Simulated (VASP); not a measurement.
# Se: relaxation of cell and atoms with PBE

Se:

```
Se
1.0
     0.02026    2.78462    0.06039
    -0.00822    0.11947    5.68499
     5.57278    0.04052   -0.00831
Se
4
Cartesian
  -0.0261 -0.0142 1.4140
  0.0278 0.1431 4.2773
  2.7638 2.8255 1.4550
  2.8313 2.8943 4.3361
```

```json
{
 "Program": "VASP 6.6.1",
 "Task": "relaxation of cell and atoms",
 "Functional": "PBE",
 "Potentials or basis": "VASP PAW PBE potentials, release 64 (Se)",
 "Cutoff": "600 eV",
 "k mesh": "8 × 4 × 4",
 "Occupations": "gaussian, width 0.2 eV",
 "Spin": "no spin polarisation",
 "Dipole correction": "no",
 "Further INCAR settings": "ALGO = Normal; EDIFF = 1e-07; IBRION = 2; EDIFFG = -0.025; NSW = 80; ISIF = 3"
}
```

| Property | Result |
| --- | --- |
| Relaxed volume | 22.95 Å³/atom |
| Relaxed cell | a = 2.729 Å, b = 5.900 Å, c = 5.702 Å, α = 89.97°, β = 90.15°, γ = 90.33° |
| Space group after relaxing (to 0.1 Å) | P4/mmm (No. 123) |
| Energy gained by relaxing | 16.5 meV/atom |
| Ionic steps | 18 |
| Pressure after relaxing | 0.0 GPa |
| Largest force after relaxing | 0.023 eV/Å |

Forces in eV/Å, atoms in the order of the input:
```
Se  -0.005 -0.017 -0.013
Se   0.003  0.018  0.013
Se  -0.001  0.014 -0.005
Se   0.003 -0.015  0.005
```

Stress tensor (GPa, compression positive):
```
-0.09  0.04 -0.01
 0.04 -0.07  0.09
-0.01  0.09  0.10
```

Step by step:
| step | energy change (eV) | largest force (eV/Å) | pressure (GPa) | volume (Å³) |
| --- | --- | --- | --- | --- |
| 1 | 0.0000 | 0.1939 | 2.59 | 88.18 |
| 2 | -0.0238 | 0.1376 | -1.17 | 92.81 |
| 3 | -0.0280 | 0.1435 | -0.19 | 91.47 |
| 4 | -0.0335 | 0.1254 | -0.15 | 91.46 |
| 5 | -0.0467 | 0.0737 | 0.00 | 91.41 |
| 6 | -0.0395 | 0.2235 | 0.68 | 91.24 |
| 7 | -0.0507 | 0.1038 | 0.21 | 91.35 |
| 8 | -0.0536 | 0.0727 | -0.28 | 92.11 |
| 9 | -0.0538 | 0.0662 | -0.43 | 92.36 |
| 10 | -0.0561 | 0.0576 | -0.40 | 92.37 |
| 11 | -0.0600 | 0.0702 | -0.29 | 92.39 |
| 12 | -0.0601 | 0.0591 | -0.33 | 92.39 |
| 13 | -0.0602 | 0.0637 | -0.31 | 92.39 |
| 14 | -0.0624 | 0.0568 | -0.12 | 92.09 |
| 15 | -0.0643 | 0.0447 | 0.26 | 91.56 |
| 16 | -0.0656 | 0.0346 | 0.07 | 91.73 |
| 17 | -0.0658 | 0.0294 | -0.03 | 91.82 |
| 18 | -0.0660 | 0.0228 | -0.02 | 91.81 |

Final structure:
```
Se
1.0
    -0.00393    2.72905   -0.00535
     0.00134   -0.02207    5.89974
     5.70228   -0.00711    0.00123
Se
4
Cartesian
  0.0025 -0.0010 1.4775
  5.6976 2.7000 4.4176
  2.8490 2.7170 1.4722
  2.8503 -0.0162 4.4239
```

Levels at points of the mesh, in eV from the Fermi level:
```tsv
k point	band 8	band 9	band 10	band 11	band 12	band 13	band 14	band 15	band 16
(0.00, 0.00, 0.00)	-4.73	0.44	1.23	1.83	2.33	2.42	2.98	3.48	3.73
(0.50, 0.00, 0.00)	-4.55	-4.30	-3.98	-3.20	-2.63	2.22	2.97	3.07	3.08
(0.00, 0.50, 0.00)	-3.81	-2.04	-2.00	1.72	1.73	2.90	2.91	4.16	4.17
(0.50, 0.50, 0.00)	-4.70	-3.96	-3.95	-1.60	-1.57	-0.01	0.02	3.41	3.42
(0.00, 0.00, 0.50)	-3.59	-2.12	-2.12	1.05	1.06	3.01	3.01	4.02	4.02
(0.50, 0.00, 0.50)	-4.88	-3.59	-3.59	-1.39	-1.39	-0.10	-0.10	2.78	2.78
(0.00, 0.50, 0.50)	-3.06	-2.96	-2.96	-2.95	-2.94	3.47	3.47	3.48	3.48
(0.50, 0.50, 0.50)	-5.68	-0.98	-0.98	-0.95	-0.95	-0.76	-0.76	-0.74	-0.74
```

Run time: 6.4 min on 1 thread of Intel(R) Xeon(R) 6975P-C (Granite Rapids), on a shared host, peak memory 0.28 GiB.

Caveat: the highest band isn't always empty, so the run may have too few bands.

Checking the settings:

There is a warning in the output of the VASP run above:

```
Your highest band is occupied at some k-points! Unless you are
performing a calculation for an insulator or semiconductor, without
unoccupied bands, you have included TOO FEW BANDS!! Please increase
the parameter NBANDS in file INCAR to ensure that the highest band
is unoccupied at all k-points. It is always recommended to include
a few unoccupied bands to accelerate the convergence of
molecular-dynamics runs (even for insulators or semiconductors),
since the presence of unoccupied bands improves wavefunction
prediction and helps to suppress 'band-crossings'.
```

With 16 bands the highest one wasn't always empty. A run without an empty band can't tell whether further states should be occupied, and if they should, its results are off.

The run was repeated with this line in the INCAR, and nothing else changed:

```
NBANDS = 23
```

The warning no longer appears.

|  | first run | second run |
| --- | --- | --- |
| relaxed volume per atom (Å³) | 22.95 | 22.95 |
| relaxed length of the first cell vector (Å) | 2.729 | 2.729 |
| relaxed length of the second cell vector (Å) | 5.900 | 5.900 |
| relaxed length of the third cell vector (Å) | 5.702 | 5.702 |

Here the values hardly move, which could only be known by checking.

Both runs used VASP 6.6.1, the later one in a build with local bug fixes. The second took 11 min on one core of an Intel Xeon 6975P-C, on a shared host.

The calculation was launched with:

```sh
cat potpaw_PBE.64/Se/POTCAR > POTCAR
mpirun -np 1 vasp_std > vasp.out
```
